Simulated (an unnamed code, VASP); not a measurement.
# CdF2 in two plane-wave programs, part 2 of 2

One calculation is typed for both programs; each brings its own data sets. How far apart do they land? The cell is taken from a series of runs on this material, whose earlier steps may have relaxed, scaled, displaced or heated it; both programs get it as it stands.

VASP 6.6.1 and the unnamed code.

So far: The starting structure; VASP: zone-centre phonons, PBE, pair 1.

**3. The unnamed code: zone-centre phonons, PBE, pair 1**

Level of this step: the unnamed code beside VASP: Kohn-Sham DFT, plane waves, PBE (unnamed code).

The unnamed code runs on its PAW soft_1 files.

The same cell, functional and mesh now go to the unnamed code, which takes its cutoff from its data sets.

File input.yaml:

```yaml
crystal:
  lattice:
    - [3.518195504, 0.0, 0.0]
    - [-1.759097752, 3.0468466819, 0.0]
    - [0.0, 0.0, 27.6]
  atoms:
    - { symbol: Cd, position: [0.0, 0.0, 0.3623188406] }
    - { symbol: F, position: [0.3333333333, 0.6666666667, 0.3991685215] }
    - { symbol: F, position: [0.6666666667, 0.3333333333, 0.3254691597] }
  periodic: [true, true, false]
kpoints:
  mp_grid: { grid: [9, 9, 1] }
hamiltonian:
  xc: pbe
  pseudopotentials: { kind: paw, paw: { folder: soft_1 } }
scf:
  occupations: { method: fixed }
output:
  eigenvalues: true
phonons:
  method: dfpt
```

The run is started by

```
dft run input.yaml --threads 4 --pin off --max-ram 16384MiB --backend cpu --events-out ev --progress --plain --runs-dir out
```

Numbers of over 12 decimals in the logs are rounded to 6 here.

What it wrote:

```text
Warning: crystal.symmetry: narrowed to the stabiliser of the run's FFT grids — unitary ops 12 → 6. A phonons.method: dfpt run fills in the rows of the dynamical matrix that it does not solve by its symmetry operations, which is exact only for operations that map its FFT grids onto themselves: filled in by any other, the frequencies could depend on the order in which like atoms are typed, or, by more than the grids' own error, on where the crystal sits among the grids' points. Excluded: 6 operations. The run can therefore solve more perturbations, solve them on more k-points, or both, and cost more. [rest of the remark cut]
Engine: dft, aarch64-unknown-linux-gnu
Pseudopotentials: kind: paw
Pseudopotential: Cd, paw, valence charge 20, recommended cutoff 420 eV (normal), soft_1/Cd.paw
Pseudopotential: F, paw, valence charge 7, recommended cutoff 420 eV (normal), soft_1/F.paw
Functional definition: PBE
  parameter kappa = 0.804
  parameter beta = 0.066725
  exchange = pbe_x(kappa = kappa, mu = beta*pi^2/3)
  correlation = pbe_c(beta = beta)
Crystal: 3 atoms, lattice volume = 295.856 Å³
Basis set: ecut = 420 eV, 5751 PW (Γ), exchange–correlation on 48×48×384 points (8 copies of the dense FFT grid, shifted against one another)
Bands: 21, of which v1, the nominal top of the filled ones, is band 17 counted from 1 (16 counted from 0)
Symmetry: 12 space group operations
k-points: 25 of 81 (irreducible under 2 space group operations, time reversal used)
Non-local potential: Cd, projectors of the file, l = 0: 3, l = 1: 2, l = 2: 2, l = 3: 1
Non-local potential: F, projectors of the file, l = 0: 2, l = 1: 2, l = 2: 1
PAW form: soft (Blöchl's): semilocal exchange-correlation on the pseudo side does not see the compensation charge
PAW one-centre angular grid: Cd, 590 points (default); XC on 64 Gauss nodes
PAW one-centre angular grid: F, 110 points (default); XC on 64 Gauss nodes
Initial density: superposition of atomic densities (neutral atoms: chi_scale 0, normalization atom)
Initial wavefunctions: pseudopotential atomic-orbital guess
Functional: x = pbe(κ = 0.804, μ = 0.219515), c = pbe(β = 0.066725)
SCF iter   1: F=—  HF=-9873.869678 eV  |F-HF|=—  |Δ(HF+E_count)|=         —  Δρ=4.55e-2  dr2=6.08e0  ethr=3.10e-3  ⟨swp⟩=6.2  Hψ=2349  notcnv=0  defer=38
preconditioner: auto → none  [insulator: Δε(μ)=4.752 eV  Ē_g=15.210 eV  n_scr=16 (ndim 8)  ℏωp=11.0 eV  f_vac=0.824  ε∞_Penn≈1.5]
SCF iter   2: F=—  HF=-9872.575562 eV  |F-HF|=—  |Δ(HF+E_count)|=    1.29e0  Δρ=3.70e-2  dr2=1.96e0  ethr=3.10e-3  ⟨swp⟩=4.2  Hψ=1404  notcnv=0  defer=49
SCF iter   3: F=—  HF=-9872.047419 eV  |F-HF|=—  |Δ(HF+E_count)|=   5.28e-1  Δρ=6.82e-3  dr2=9.48e-2  ethr=3.10e-3  ⟨swp⟩=3.0  Hψ=1266  notcnv=0  defer=44
SCF iter   4: F=—  HF=-9872.031639 eV  |F-HF|=—  |Δ(HF+E_count)|=   1.58e-2  Δρ=1.41e-3  dr2=4.07e-3  ethr=2.79e-4  ⟨swp⟩=3.8  Hψ=1314  notcnv=0  defer=49
SCF iter   5: F=—  HF=-9872.030619 eV  |F-HF|=—  |Δ(HF+E_count)|=   1.02e-3  Δρ=1.85e-4  dr2=4.41e-5  ethr=1.20e-5  ⟨swp⟩=3.3  Hψ=1105  notcnv=0  defer=50
SCF iter   6: F=—  HF=-9872.030648 eV  |F-HF|=—  |Δ(HF+E_count)|=   2.93e-5  Δρ=6.65e-5  dr2=8.89e-6  ethr=1.30e-7  ⟨swp⟩=3.4  Hψ=1234  notcnv=0  defer=49
SCF iter   7: F=—  HF=-9872.030646 eV  |F-HF|=—  |Δ(HF+E_count)|=   1.63e-6  Δρ=1.83e-5  dr2=7.13e-7  ethr=2.61e-8  ⟨swp⟩=3.2  Hψ=957  notcnv=0  defer=47
SCF iter   8: F=—  HF=-9872.030726 eV  |F-HF|=—  |Δ(HF+E_count)|=   7.94e-5  Δρ=2.54e-6  dr2=8.50e-9  ethr=2.10e-9  ⟨swp⟩=3.4  Hψ=1051  notcnv=0  defer=47
SCF iter   9: F=—  HF=-9872.030726 eV  |F-HF|=—  |Δ(HF+E_count)|=   3.95e-9  Δρ=3.65e-7  dr2=1.78e-10  ethr=2.50e-11  ⟨swp⟩=3.0  Hψ=1128  notcnv=0  defer=46
SCF iter  10: F=-9872.030726 eV  HF=-9872.030726 eV  |F-HF|=4.55e-11  |Δ(HF+E_count)|=  5.46e-11  Δρ=1.29e-7  dr2=2.58e-11  ethr=1.00e-12  ⟨swp⟩=19.5  Hψ=4702  notcnv=0
SCF 1 converged in 10 iterations: F = -9872.030726 eV  dr2 = 2.58e-11
  greatest PAW one-centre occupation: 1.000 electrons in one spin orbital (limit 2), on the Cd atom at site 0 (counted from 0), in its partial waves of l = 1
DFPT response loops at Γ: preconditioner auto → none (the input reference at scf.mixing.eps_inf says where Resta's filter doesn't serve); β = 0.50; Broyden in place of MSR1
SCF converged after 10 iterations
Free energy (F): -9872.030726 eV
Harris-Foulkes:  -9872.030726 eV  (|F-HF|=4.55e-11)
Internal energy: -9872.030726 eV  (E = F + TS)
E sigma→0 (E₀):  -9872.030726 eV
Fermi energy:    -8.844590 eV
--- Per-component energies (eV) ---
  E_band       = -997.248725
  E_kinetic    = 834.149375
  E_local      = -62867.010946  (includes V_loc(G=0)·N_el)
  E_nonlocal   = 297.939122
  E_hartree    = 30918.201374
  E_xc         = -309.061430
  E_vxc        = -391.507151  (∫ρ·V_xc dr)
  E_paw        = -4511.829557  (= ΣΔE_a)
  E_vpaw       = -707.223131  (= ΣTr[D̂ρ^β])
  E_aug_tail   = 0.001745  (compensation charges beyond the density's cutoff)
  E_ewald      = 25765.579590
  E_smearing   = -0.000000  (= −TS)
  E_closure    = -0.000000  (closes the sum)
  Σ components = -9872.030726   (vs F -9872.030726, Δ=0.00e0)
--- Band table (eV; the first three rows and the last of 25) ---
  k-point 0: bands = [... 13 lower, -10.0343, -9.6998, -8.8446, -8.8446, -4.9598, -1.5366 (-1.5366°), -0.0963, 0.2078]
  k-point 1: bands = [... 13 lower, -10.0075, -9.6491, -9.0130, -8.8734, -4.6163, -1.2888 (-1.2888°), 0.0899, 0.4163]
  k-point 2: bands = [... 13 lower, -10.1696, -9.5877, -9.3123, -8.9112, -3.7350, -0.6275 (-0.6275°), 0.6389, 1.0314]
  k-point 24: bands = [... 13 lower, -10.4955, -9.8975, -9.2009, -9.0707, -2.0390, 0.8567 (0.8567°), 1.7094, 2.4617]
  ° read free of the cell's end (the report's vacuum.weakly_bound_levels)
--- Phonons (Γ-DFPT): 6 representative perturbations + reference, on 25 of 81 k-points (Σ response iterations 23) ---
  ASR residual: 4.207e-5 → 0.000e0 eV/Å²; symmetrization residual: 6.926e-6 eV/Å²
  The last average, over the group as it would stand without the narrowing to the FFT grids, took up to 3.992e-6 eV/Å² of the zone centre's force constants
  ASR residual per site (eV/Å²): 4.21e-5 3.16e-5 3.12e-5
  Γ frequencies (cm⁻¹): 0.00 0.00 0.00 229.64 229.64 259.03 259.03 293.01 311.76
  non-analytic LO–TO correction: not included (Born effective charges unavailable; polar crystals: no LO–TO splitting at Γ)
```

The job ended after 20 s (4 threads of Arm Neoverse V2, shared host; peak memory 0.92 GiB).

Reading the cycles: dr2 is the Hartree energy of the density residual (eV), the measure of convergence; HF is the Harris–Foulkes estimate of the energy, which meets the free energy F at convergence.

**4. Differences**

Known differences besides the potentials themselves: fixed occupations in the unnamed code, narrow Gaussian smearing in VASP; the unnamed code cuts the interaction across the vacuum, VASP repeats the sheet with a dipole correction (LDIPOL); the data sets hold 34 valence electrons in the unnamed code (on its PAW soft_1 files) and 26 in VASP; the cutoff is 420 eV in the unnamed code and 600 eV in VASP. Total energies have different zeros and are not compared.

Both answers:

```tsv
quantity	unnamed code	VASP	difference
frequency 1 of the sorted lists (cm⁻¹)	0.0	-88.4	+88.4
```

That frequency is where the two lists differ most. Here are all the zone-centre modes by rising frequency (cm⁻¹; imaginary ones negative). Three are rigid translations and should lie at zero:

```tsv
program	modes
unnamed code	0.0, 0.0, 0.0, 229.6, 229.6, 259.0, 259.0, 293.0, 311.8
VASP	-88.4, 0.0, 0.0, 238.4, 238.4, 272.0, 272.0, 296.2, 391.2
```

Not compared: the zone-centre modes one by one (VASP has an acoustic mode far from zero). Where the cell holds vacuum, a pressure given here is an average over it and none of the material.

**5. Further runs**

Further runs change the set-up of one program: the unnamed code's method, potentials or start, or VASP's data sets, cutoff or form of LDA. The table gives that difference for each run.

```tsv
run	frequency 1 of the sorted lists (cm⁻¹)
as above	88
VASP with the data sets Cd_sv_GW and F	507
```

**6. VASP: zone-centre phonons, PBE, pair 2**

Second derivatives magnify differences that forces hide, and they need a tight electronic threshold.

File INCAR:

```
SYSTEM = CdF2
PREC = Accurate
ENCUT = 600
EDIFF = 1E-08
NELM = 120
ISMEAR = 0
SIGMA = 0.01
LREAL = .FALSE.
ALGO = Normal
GGA = PE
NBANDS = 19
LORBIT = 11
LWAVE = .FALSE.
LCHARG = .FALSE.
ISIF = 2
LDIPOL = .TRUE.
IDIPOL = 3
DIPOL = 0.5 0.5 0.362
LVHAR = .TRUE.
IBRION = 8
LASPH = .TRUE.
GGA_COMPAT = .FALSE.
EFERMI = MIDGAP
NELMDL = -8
KPAR = 2
```

File POSCAR:

```
CdF2
1.0
    3.4826581757      0.0000000000      0.0000000000
   -1.7413290878      3.0776229111      0.0000000000
    0.0000000000      0.0000000000     27.6000000000
Cd F
1 2
Direct
    0.0000000000      0.0000000000      0.3623188406
    0.3323434429      0.6646868858      0.3991789063
    0.6676565571      0.3353131142      0.3254587749
```

File KPOINTS:

```
Automatic mesh
0
Gamma
9 9 1
0 0 0
```

PAW data sets: Cd and F (PBE family, release 64).

The run is started by

```
mpirun -np 2 vasp_std
```

What it wrote:

```text
[... set-up lines as in an earlier step ...]
 entering main loop
       N       E                     dE             d eps       ncg     rms          rms(c)
DAV:   1     0.267582622785E+03    0.26758E+03   -0.10374E+04   966   0.112E+03
DAV:   2     0.234781355471E+02   -0.24410E+03   -0.23119E+03  1353   0.269E+02
DAV:   3    -0.119676432321E+02   -0.35446E+02   -0.35354E+02  1077   0.119E+02
DAV:   4    -0.125507354954E+02   -0.58309E+00   -0.58278E+00  1144   0.179E+01
[...]
DAV:  27    -0.106698827965E+02   -0.14797E-07    0.71282E-11   954   0.680E-05    0.217E-05
DAV:  28    -0.106698828221E+02   -0.25572E-07    0.33480E-11   792   0.663E-05    0.968E-06
DAV:  29    -0.106698828245E+02   -0.24302E-08    0.12949E-10   960   0.191E-05
   1 F= -.10669883E+02 E0= -.10669883E+02  d E =0.000000E+00
 Linear response reoptimize wavefunctions to high precision
DAV:   1    -0.106698828259E+02   -0.13083E-08    0.13481E-10   789   0.134E-05
DAV:   2    -0.106698828259E+02   -0.20009E-10    0.13322E-10   978   0.277E-06
 Linear response DOF=           6
 Linear response progress:
[...]
RMM:  11    -0.530256800142E+00    0.18452E-07    0.30913E-10  1773   0.379E-05    0.387E-06
RMM:  12    -0.530256788665E+00    0.11477E-07   -0.86098E-10  1662   0.263E-05    0.261E-06
RMM:  13    -0.530256788402E+00    0.26361E-09   -0.23959E-09  1799   0.337E-05    0.199E-06
 first order change of Fermi-energy   0.42984E+00
 force on displaced ion       2 direction 2 :  -0.000  -3.827   0.170
 Linear response progress:
  Degree of freedom:   6/  6
       N       E                     dE             d eps       ncg     rms          rms(c)
RMM:   1    -0.572912305722E+00   -0.57291E+00    0.50283E-01  2102   0.474E+00
RMM:   2    -0.550716355493E+00    0.22196E-01   -0.10464E-02  1712   0.773E-01    0.194E-01
RMM:   3    -0.551378989634E+00   -0.66263E-03   -0.12866E-03  1658   0.210E-01    0.101E-01
RMM:   4    -0.551828913274E+00   -0.44992E-03   -0.18089E-04  1704   0.892E-02    0.441E-02
[...]
RMM:  16    -0.552290218385E+00    0.55141E-06   -0.65893E-08  1848   0.114E-04    0.877E-06
RMM:  17    -0.552289687819E+00    0.53057E-06    0.20872E-08  1868   0.128E-04    0.490E-06
RMM:  18    -0.552289687504E+00    0.31503E-09   -0.76656E-09  1866   0.811E-05    0.320E-06
 first order change of Fermi-energy  -0.21150E+01
 force on displaced ion       2 direction 3 :   0.000   0.185  -7.918
 Linear response finished
```

From OUTCAR (step 6):

```text
  Total        0.8156736      0.4256463      0.0203127      0.0000000     -0.0132291     -0.0000000
  in kB        4.4176535      2.3052820      0.1100128      0.0000000     -0.0716485     -0.0000000
  external PRESSURE =       2.2776494 kB  Pullay stress =       0.0000000 kB

 POSITION                                       TOTAL-FORCE (eV/Angst)
 -----------------------------------------------------------------------------------
      0.00000      0.00000     10.00000         0.000000      0.000000      0.000000
      0.00000      2.04566     11.01734        -0.000000     -0.006461      0.068773
      1.74133      1.03197      8.98266         0.000000      0.006461     -0.068773
 -----------------------------------------------------------------------------------
    total drift:                               -0.000000     -0.000002      0.000123

[... 2 further parts left out ...]
```

**7. The unnamed code: zone-centre phonons, PBE, pair 2**

The same cell, functional and mesh now go to the unnamed code, which takes its cutoff from its data sets.

The cell is taken from a series of runs on this material, whose earlier steps may have relaxed, scaled, displaced or heated it; both programs get it as it stands.

input.yaml, the sections that differ from step 3:

```yaml
crystal:
  lattice:
    - [3.4826581757, 0.0, 0.0]
    - [-1.7413290878, 3.0776229111, 0.0]
    - [0.0, 0.0, 27.6]
  atoms:
    - { symbol: Cd, position: [0.0, 0.0, 0.3623188406] }
    - { symbol: F, position: [0.3323434429, 0.6646868858, 0.3991789063] }
    - { symbol: F, position: [0.6676565571, 0.3353131142, 0.3254587749] }
  periodic: [true, true, false]
# kpoints, hamiltonian, scf, output, phonons: as in step 3
```

The run is started by

```
dft run input.yaml --threads 4 --pin off --max-ram 16384MiB --backend cpu --events-out ev --progress --plain --runs-dir out
```

What it wrote:

```text
[...]
Crystal: 3 atoms, lattice volume = 295.825 Å³
Basis set: ecut = 420 eV, 5751 PW (Γ), exchange–correlation on 48×48×384 points (8 copies of the dense FFT grid, shifted against one another)
Bands: 21, of which v1, the nominal top of the filled ones, is band 17 counted from 1 (16 counted from 0)
Symmetry: 4 space group operations
[...]
k-point 24: bands = [... 13 lower, -10.5066, -9.8707, -9.1868, -9.0916, -2.0039, 0.8937 (0.8937°), 1.6741, 2.4615]
  ° read free of the cell's end (the report's vacuum.weakly_bound_levels)
[...]
ASR residual: 2.202e-5 → 0.000e0 eV/Å²; symmetrization residual: 6.488e-6 eV/Å²
[...]
ASR residual per site (eV/Å²): 2.20e-5 1.43e-5 1.48e-5
  Γ frequencies (cm⁻¹): 0.00 0.00 0.00 226.55 232.48 253.79 263.00 293.17 312.74
[...]
[key lines of the parts left out:]
SCF converged after 10 iterations
Free energy (F): -9872.028804 eV
Fermi energy:    -8.831989 eV
```

Run time: 29 s. Hardware: 4 threads of Arm Neoverse V2, shared host; peak memory 0.92 GiB.

**8. Differences**

What differs besides the data sets and the points named for the pairs above, as far as they apply: the data sets hold 34 valence electrons in the unnamed code (on its PAW soft_1 files) and 26 in VASP. Total energies have different zeros and are not compared.

The two programs side by side:

```tsv
quantity	unnamed code	VASP	difference
frequency 1 of the sorted lists (cm⁻¹)	0.0	-88.5	+88.5
```

That frequency is where the two lists differ most. Here are all the zone-centre modes by rising frequency (cm⁻¹; imaginary ones negative). Three are rigid translations and should lie at zero:

```tsv
program	modes
unnamed code	0.0, 0.0, 0.0, 226.6, 232.5, 253.8, 263.0, 293.2, 312.7
VASP	-88.5, -0.1, 0.0, 236.1, 240.5, 267.6, 275.7, 296.6, 391.9
```

Not compared: the zone-centre modes one by one (VASP has an acoustic mode far from zero). Where the cell holds vacuum, a pressure given here is an average over it and none of the material.

**9. Results**

```json
{
 "difference in frequency 1 of the sorted lists (zone-centre phonons, PBE, pair 1)": "88 cm⁻¹",
 "difference in frequency 1 of the sorted lists (zone-centre phonons, PBE, pair 2)": "88 cm⁻¹"
}
```

**Reading.** The difference in frequency 1 of the sorted lists is 88 cm⁻¹ (zone-centre phonons, PBE, pair 1). The data sets hold unlike numbers of valence electrons (34 in the unnamed code and 26 in VASP), so part of the differences may come from the potentials. Zone-centre phonons, PBE, pair 1, VASP with the data sets Cd_sv_GW and F: the difference in frequency 1 of the sorted lists goes from 88 to 507 cm⁻¹. What causes the difference of the zone-centre phonons, PBE, pair 2 pair stays open here. Such differences can come from data sets, numerical settings and the points named under the comparisons, not from the functional's error against experiment.

**Going back: the dipole correction in a response run**

The input of VASP's phonon run in step 6 combines linear response (IBRION = 8) with the dipole correction (LDIPOL). VASP doesn't warn of that, but in this version the combination can spoil the modes that move atoms along the normal. The modes show it: a free slab can be moved in any direction at no cost, so three of them must be zero, yet only two lie within 10 cm⁻¹ of zero.

The rerun leaves the dipole correction out. Changes to INCAR:

```diff
-LDIPOL = .TRUE.
-IDIPOL = 3
-DIPOL = 0.5 0.5 0.362
-LVHAR = .TRUE.
-KPAR = 2
+KPAR = 8
```

KPAR shares the k points among the ranks. Before and after:

| run | LDIPOL |
| --- | --- |
| first run | on |
| rerun | off |
| finite displacements | on |

The modes in cm⁻¹, with imaginary ones negative and each column sorted, so that a row need not be the same vibration throughout:

| no. | first run | rerun | finite displacements | unnamed code, unchanged |
| --- | --- | --- | --- | --- |
| 1 | -88.5 | -0.1 | -0.1 | 0.0 |
| 2 | -0.1 | -0.1 | -0.1 | 0.0 |
| 3 | 0.0 | 0.0 | 0.0 | 0.0 |
| 4 | 236.1 | 236.1 | 236.1 | 226.6 |
| 5 | 240.5 | 240.5 | 241.5 | 232.5 |
| 6 | 267.6 | 266.6 | 266.8 | 253.8 |
| 7 | 275.7 | 275.7 | 276.1 | 263.0 |
| 8 | 296.6 | 295.6 | 295.4 | 293.2 |
| 9 | 391.9 | 311.6 | 316.5 | 312.7 |

Finite displacements (IBRION = 6) are an independent check, and do work with the dipole correction. Row by row, the rerun and that check differ by at most 4.9 cm⁻¹. The first run was on 2 MPI ranks of Intel Xeon Platinum 8259CL at 2.50GHz (Skylake/Cascade Lake), shared host. The new runs used another build of VASP 6.6.1, on 8 MPI ranks of AMD EPYC (Zen 5) in a virtual machine, shared host.

The same test was made on these other runs of the study (modes are numbered from the lowest):

| run | quantity | first | rerun |
| --- | --- | --- | --- |
| PBE phonon run, Cd + F, first cell vector 3.518 Å | mode 1 (cm⁻¹) | -88.4 | -0.1 |
|  | mode 9 (cm⁻¹) | 391.2 | 310.0 |
| PBE phonon run, Cd_sv_GW + F, first cell vector 3.518 Å | mode 1 (cm⁻¹) | -507.3 | -0.9 |
|  | mode 9 (cm⁻¹) | 437.9 | 306.3 |

The run with the data sets Cd_sv_GW and F had the dipole correction on too, so the difference in frequency given for it above doesn't measure what the data sets change. Row by row, its rerun and the unnamed code differ by at most 5.5 cm⁻¹.

Row by row, the first run and the rerun differ most at no. 1 (-88.5 against -0.1 cm⁻¹) and no. 9 (391.9 against 311.6 cm⁻¹). Row by row, the rerun and the unnamed code differ most at no. 4 (236.1 against 226.6 cm⁻¹), no. 6 (266.6 against 253.8 cm⁻¹) and no. 7 (275.7 against 263.0 cm⁻¹). The new values replace the first ones. Whatever else rests on the first run is still printed as it gave it, and may be off too.

[Lines on the potential files, build, host, timing and source positions are cut from VASP's logs without a mark.]

[Logs are printed without paths, hosts, clocks, repeated set-up lines and the standing remarks that a program may print on its own settings, such as how far it seeks lower states.]

[Hosts, paths, dates, database ids (printed as entryN), source tags and the programs' standing remarks are cut or masked in the printed files.]

[VASP runs that did not converge can be left out without a line of their own.]
